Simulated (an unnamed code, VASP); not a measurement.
# SiTe2 in two plane-wave programs, part 2 of 2

Aim: how closely do two programs agree when they are given the same cell, functional and k mesh? The cell is taken from a series of runs on this material, whose earlier steps may have relaxed, scaled, displaced or heated it; both programs get it as it stands.

VASP 6.6.1 and the unnamed code.

So far: Starting point; VASP: zone-centre phonons, PBE.

## 3. The unnamed code: zone-centre phonons, PBE

Level of this step: the unnamed code beside VASP: Kohn-Sham DFT, plane waves, PBE (unnamed code).

The unnamed code runs on its PAW soft_1 files.

The same cell, functional, mesh and smearing now go to the unnamed code, which takes its cutoff from its data sets.

Input file input.yaml:

```yaml
crystal:
  lattice:
    - [3.57804124, 0.0, 0.0]
    - [-1.78902062, 3.0367011174, 0.0]
    - [0.0, 0.0, 31.0]
  atoms:
    - { symbol: Si, position: [0.32977062, 0.6595412401, 0.3225806452] }
    - { symbol: Te, position: [0.6684480233, 0.3368960467, 0.3844943737] }
    - { symbol: Te, position: [0.6684480233, 0.3368960467, 0.2606669167] }
  periodic: [true, true, false]
kpoints:
  mp_grid: { grid: [15, 15, 1] }
hamiltonian:
  xc: pbe
  pseudopotentials: { kind: paw, paw: { folder: soft_1 } }
scf:
  occupations: { method: methfessel_paxton, width: 0.2 }
output:
  eigenvalues: true
phonons:
  method: dfpt
```

Run with:

```
dft run input.yaml --threads 4 --pin off --max-ram 16384MiB --backend cpu --events-out ev --progress --plain --runs-dir out
```

Numbers of over 12 decimals in the logs are rounded to 6 here.

The log of the run:

```text
Warning: crystal.symmetry: narrowed to the stabiliser of the run's FFT grids — unitary ops 4 → 2. A phonons.method: dfpt run fills in the rows of the dynamical matrix that it does not solve by its symmetry operations, which is exact only for operations that map its FFT grids onto themselves: filled in by any other, the frequencies could depend on the order in which like atoms are typed, or, by more than the grids' own error, on where the crystal sits among the grids' points. Excluded: 2 operations. The run can therefore solve more perturbations, solve them on more k-points, or both, and cost more. [rest of the remark cut]
Engine: dft, aarch64-unknown-linux-gnu
Pseudopotentials: kind: paw
Pseudopotential: Si, paw, valence charge 4, recommended cutoff 420 eV (normal), soft_1/Si.paw
Pseudopotential: Te, paw, valence charge 16, recommended cutoff 420 eV (normal), soft_1/Te.paw
Functional definition: PBE
  parameter kappa = 0.804
  parameter beta = 0.066725
  exchange = pbe_x(kappa = kappa, mu = beta*pi^2/3)
  correlation = pbe_c(beta = beta)
Crystal: 3 atoms, lattice volume = 336.829 Å³
Basis set: ecut = 420 eV, 6509 PW (Γ), exchange–correlation on 48×48×432 points (8 copies of the dense FFT grid, shifted against one another)
Bands: 22, of which v1, the nominal top of the filled ones, is band 18 counted from 1 (17 counted from 0)
Symmetry: 4 space group operations
k-points: 64 of 225 (irreducible under 2 space group operations, time reversal used)
Non-local potential: Si, projectors of the file, l = 0: 2, l = 1: 2, l = 2: 1
Non-local potential: Te, projectors of the file, l = 0: 2, l = 1: 2, l = 2: 2, l = 3: 1
PAW form: soft (Blöchl's): semilocal exchange-correlation on the pseudo side does not see the compensation charge
PAW one-centre angular grid: Si, 110 points (default); XC on 64 Gauss nodes
PAW one-centre angular grid: Te, 590 points (default); XC on 64 Gauss nodes
Initial density: superposition of atomic densities (neutral atoms: chi_scale 0, normalization atom)
Initial wavefunctions: pseudopotential atomic-orbital guess
Functional: x = pbe(κ = 0.804, μ = 0.219515), c = pbe(β = 0.066725)
iter 1 solved again at ethr=1.79e-3 eV; its pass at ethr=3.10e-3 eV (dr2=6.44e-1 eV) is discarded
SCF iter   1: F=—  HF=-14595.136888 eV  |F-HF|=—  |Δ(HF+E_count)|=         —  Δρ=8.47e-3  dr2=6.74e-1  ethr=1.79e-3  ⟨swp⟩=1.3  Hψ=13136  notcnv=0
preconditioner: auto → LDOS  [metal: Δε(μ)=0.041 eV  Ē_g=8.016 eV  σ=0.200 eV  W_gap=0.17  n_scr=18 (ndim 8)  ℏωp=8.1 eV  f_vac=0.731  D(μ)=1.52/eV (n_scr^D=8)  β→1.0]
SCF iter   2: F=—  HF=-14595.068428 eV  |F-HF|=—  |Δ(HF+E_count)|=   6.85e-2  S|Δr|=    0.00e0  Δρ=3.66e-3  dr2=2.44e-1  ethr=1.79e-3  ⟨swp⟩=4.5  Hψ=3432  notcnv=0  defer=3
SCF iter   3: F=—  HF=-14595.033075 eV  |F-HF|=—  |Δ(HF+E_count)|=   3.54e-2  S|Δr|=    0.00e0  Δρ=1.29e-3  dr2=1.65e-2  ethr=6.79e-4  ⟨swp⟩=3.6  Hψ=3333  notcnv=0  defer=9
SCF iter   4: F=—  HF=-14595.030162 eV  |F-HF|=—  |Δ(HF+E_count)|=   2.91e-3  S|Δr|=    0.00e0  Δρ=2.01e-4  dr2=2.66e-4  ethr=4.57e-5  ⟨swp⟩=3.8  Hψ=2948  notcnv=0  defer=8
SCF iter   5: F=—  HF=-14595.030216 eV  |F-HF|=—  |Δ(HF+E_count)|=   5.37e-5  S|Δr|=    0.00e0  Δρ=3.55e-5  dr2=3.87e-6  ethr=7.40e-7  ⟨swp⟩=3.6  Hψ=3015  notcnv=0  defer=8
SCF iter   6: F=—  HF=-14595.030221 eV  |F-HF|=—  |Δ(HF+E_count)|=   4.33e-6  S|Δr|=    0.00e0  Δρ=6.50e-6  dr2=2.00e-7  ethr=1.07e-8  ⟨swp⟩=3.6  Hψ=3382  notcnv=0  defer=7
SCF iter   7: F=—  HF=-14595.030265 eV  |F-HF|=—  |Δ(HF+E_count)|=   4.47e-5  S|Δr|=    0.00e0  Δρ=1.22e-6  dr2=4.57e-9  ethr=5.56e-10  ⟨swp⟩=3.1  Hψ=3053  notcnv=0  defer=6
SCF iter   8: F=—  HF=-14595.030265 eV  |F-HF|=—  |Δ(HF+E_count)|=   2.17e-8  S|Δr|=    0.00e0  Δρ=3.66e-7  dr2=4.52e-10  ethr=1.27e-11  ⟨swp⟩=3.7  Hψ=3410  notcnv=0  defer=6
SCF iter   9: F=—  HF=-14595.030265 eV  |F-HF|=—  |Δ(HF+E_count)|=   2.15e-9  S|Δr|=    0.00e0  Δρ=8.74e-8  dr2=1.94e-11  ethr=1.26e-12  ⟨swp⟩=3.1  Hψ=3081  notcnv=0  defer=6
SCF iter  10: F=-14595.030265 eV  HF=-14595.030265 eV  |F-HF|=1.64e-10  |Δ(HF+E_count)|=   1.02e-9  S|Δr|=    0.00e0  Δρ=1.92e-8  dr2=8.10e-13  ethr=1.00e-12  ⟨swp⟩=16.2  Hψ=11789  notcnv=0
SCF 1 converged in 10 iterations: F = -14595.030265 eV  dr2 = 8.10e-13
  greatest PAW one-centre occupation: 0.998 electrons in one spin orbital (limit 2), on the Te atom at site 2 (counted from 0), in its partial waves of l = 2
DFPT response loops at Γ: preconditioner auto → none (partly filled bands, converged f_vac=0.735); β = 0.50; Broyden in place of MSR1
SCF converged after 10 iterations
Stability not checked: this state was not tested for a lower state beside it, because cold or Methfessel-Paxton smearing, or corrected tetrahedra, fill the levels in a way that the test cannot read (fill_not_monotonic; see scf.lower_state_search)
Free energy (F): -14595.030265 eV
Harris-Foulkes:  -14595.030265 eV  (|F-HF|=1.64e-10)
Internal energy: -14595.030055 eV  (E = F + TS)
E sigma→0 (E₀):  -14595.030213 eV
Entropy (-TS):   -0.000211 eV (-0.070 meV/atom)
Fermi energy:    -4.727697 eV
--- Per-component energies (eV) ---
  E_band       = -990.099214
  E_kinetic    = 383.257448
  E_local      = -63552.843756  (includes V_loc(G=0)·N_el)
  E_nonlocal   = 152.475360
  E_hartree    = 31533.467720
  E_xc         = -301.218525
  E_vxc        = -251.210149  (∫ρ·V_xc dr)
  E_paw        = -9850.905276  (= ΣΔE_a)
  E_vpaw       = -788.713725  (= ΣTr[D̂ρ^β])
  E_aug_tail   = 0.000222  (compensation charges beyond the density's cutoff)
  E_ewald      = 27040.736752
  E_smearing   = -0.000211  (= −TS)
  E_closure    = -0.000000  (closes the sum)
  Σ components = -14595.030265   (vs F -14595.030265, Δ=0.00e0)
--- Band table (eV; the first three rows and the last of 64) ---
  k-point 0: bands = [... 14 lower, -4.2125, -3.9359, -3.6029, -3.0464, -2.8447, -1.1217 (-1.1217°), -1.0671, -0.8061]
  k-point 1: bands = [... 14 lower, -4.7332, -4.3919, -3.3863, -3.2784, -3.1719, -1.3262 (-1.3262°), -0.9690, -0.6818]
  k-point 2: bands = [... 14 lower, -5.9654, -4.8082, -4.5292, -3.4928, -3.1656, -1.8293, -0.6812, -0.4582]
  k-point 63: bands = [... 14 lower, -8.8113, -8.1878, -6.6316, -5.8522, -4.7303, -2.6423, -0.7283, -0.5327]
  ° read free of the cell's end (the report's vacuum.weakly_bound_levels)
--- Phonons (Γ-DFPT): 9 representative perturbations + reference, on 64 of 225 k-points (Σ response iterations 33) ---
  ASR residual: 3.666e-5 → 0.000e0 eV/Å²; symmetrization residual: 1.013e-5 eV/Å²
  The last average, over the group as it would stand without the narrowing to the FFT grids, took up to 1.503e-6 eV/Å² of the zone centre's force constants
  ASR residual per site (eV/Å²): 2.11e-5 3.52e-5 3.67e-5
  Γ frequencies (cm⁻¹): 0.00 0.00 0.00 57.37 59.05 114.80 151.28 156.58 168.39
  non-analytic LO–TO correction: not included (Born effective charges unavailable; polar crystals: no LO–TO splitting at Γ)
```

Run time: 1.7 min. Hardware: 4 threads of Arm Neoverse V2, shared host; peak memory 1.8 GiB.

## 4. Differences

Known differences besides the potentials themselves: the unnamed code cuts the interaction across the vacuum, VASP repeats the sheet with a dipole correction (LDIPOL); the data sets hold 36 valence electrons in the unnamed code (on its PAW soft_1 files) and 16 in VASP; the cutoff is 420 eV in the unnamed code and 500 eV in VASP. Total energies have different zeros and are not compared.

The two programs side by side:

| quantity | unnamed code | VASP | difference |
| --- | --- | --- | --- |
| frequency 1 of the sorted lists (cm⁻¹) | 0.0 | -161.8 | +161.8 |

That frequency is where the two lists differ most. Here are all the zone-centre modes by rising frequency (cm⁻¹; imaginary ones negative). Three are rigid translations and should lie at zero:

| program | modes |
| --- | --- |
| unnamed code | 0.0, 0.0, 0.0, 57.4, 59.0, 114.8, 151.3, 156.6, 168.4 |
| VASP | -161.8, -0.1, 0.0, 57.7, 59.3, 114.9, 152.3, 157.3, 167.2 |

Not compared: the zone-centre modes one by one (VASP has an acoustic mode far from zero). Where the cell holds vacuum, a pressure given here is an average over it and none of the material.

## 5. Summary of results

| Quantity | Value |
| --- | --- |
| difference in frequency 1 of the sorted lists (zone-centre phonons, PBE) | 162 cm⁻¹ |

The difference in frequency 1 of the sorted lists is 162 cm⁻¹ (zone-centre phonons, PBE). The data sets hold unlike numbers of valence electrons (36 in the unnamed code and 16 in VASP), so part of the differences may come from the potentials. What causes the difference of the zone-centre phonons, PBE pair stays open here. How closely two codes agree says nothing of how well the functional describes the real material.

## Rerun: the dipole correction in a response run

The run discussed here is shown in an earlier part, not in this one.

The input of VASP's phonon run of SiTe2 at PBE combines linear response (IBRION = 8) with the dipole correction (LDIPOL). VASP doesn't warn of that, but in this version the combination can spoil the modes that move atoms along the normal. The modes show it: a free slab can be moved in any direction at no cost, so three of them must be zero, yet only two lie within 10 cm⁻¹ of zero.

The rerun leaves the dipole correction out. Changes to INCAR:

```diff
-LDIPOL = .TRUE.
-IDIPOL = 3
-DIPOL = 0.5 0.5 0.323
-LVHAR = .TRUE.
-KPAR = 2
+KPAR = 8
```

KPAR shares the k points among the ranks. Before and after:

| run | LDIPOL |
| --- | --- |
| first run | on |
| rerun | off |
| finite displacements | on |

The modes in cm⁻¹, with imaginary ones negative and each column sorted, so that a row need not be the same vibration throughout:

| no. | first run | rerun | finite displacements | unnamed code, unchanged |
| --- | --- | --- | --- | --- |
| 1 | -161.8 | -0.1 | 0.0 | 0.0 |
| 2 | -0.1 | 0.0 | 0.0 | 0.0 |
| 3 | 0.0 | 0.0 | 0.0 | 0.0 |
| 4 | 57.7 | 57.6 | 57.5 | 57.4 |
| 5 | 59.3 | 59.3 | 59.2 | 59.0 |
| 6 | 114.9 | 114.9 | 115.0 | 114.8 |
| 7 | 152.3 | 152.3 | 152.4 | 151.3 |
| 8 | 157.3 | 157.3 | 157.4 | 156.6 |
| 9 | 167.2 | 170.3 | 170.4 | 168.4 |

Finite displacements (IBRION = 6) are an independent check, and do work with the dipole correction. Row by row, the rerun and that check differ by at most 0.2 cm⁻¹. The first run was on 2 MPI ranks of Intel Xeon Platinum 8488C (Sapphire Rapids), shared host. The new runs used another build of VASP 6.6.1, on 8 MPI ranks of AMD EPYC (Zen 4) in a virtual machine, shared host.

Row by row, the first run and the rerun differ most at no. 1 (-161.8 against -0.1 cm⁻¹). Row by row, the rerun and the unnamed code differ by at most 2.0 cm⁻¹. The new values replace the first ones. The other numbers above are still those of the first settings.

[Lines on the potential files, build, host, timing and source positions are cut from VASP's logs without a mark.]

[Logs are printed without paths, hosts, clocks, repeated set-up lines and the standing remarks that a program may print on its own settings, such as how far it seeks lower states.]

[Hosts, paths, dates, database ids (printed as entryN), source tags and the programs' standing remarks are cut or masked in the printed files.]

[VASP runs that did not converge can be left out without a line of their own.]
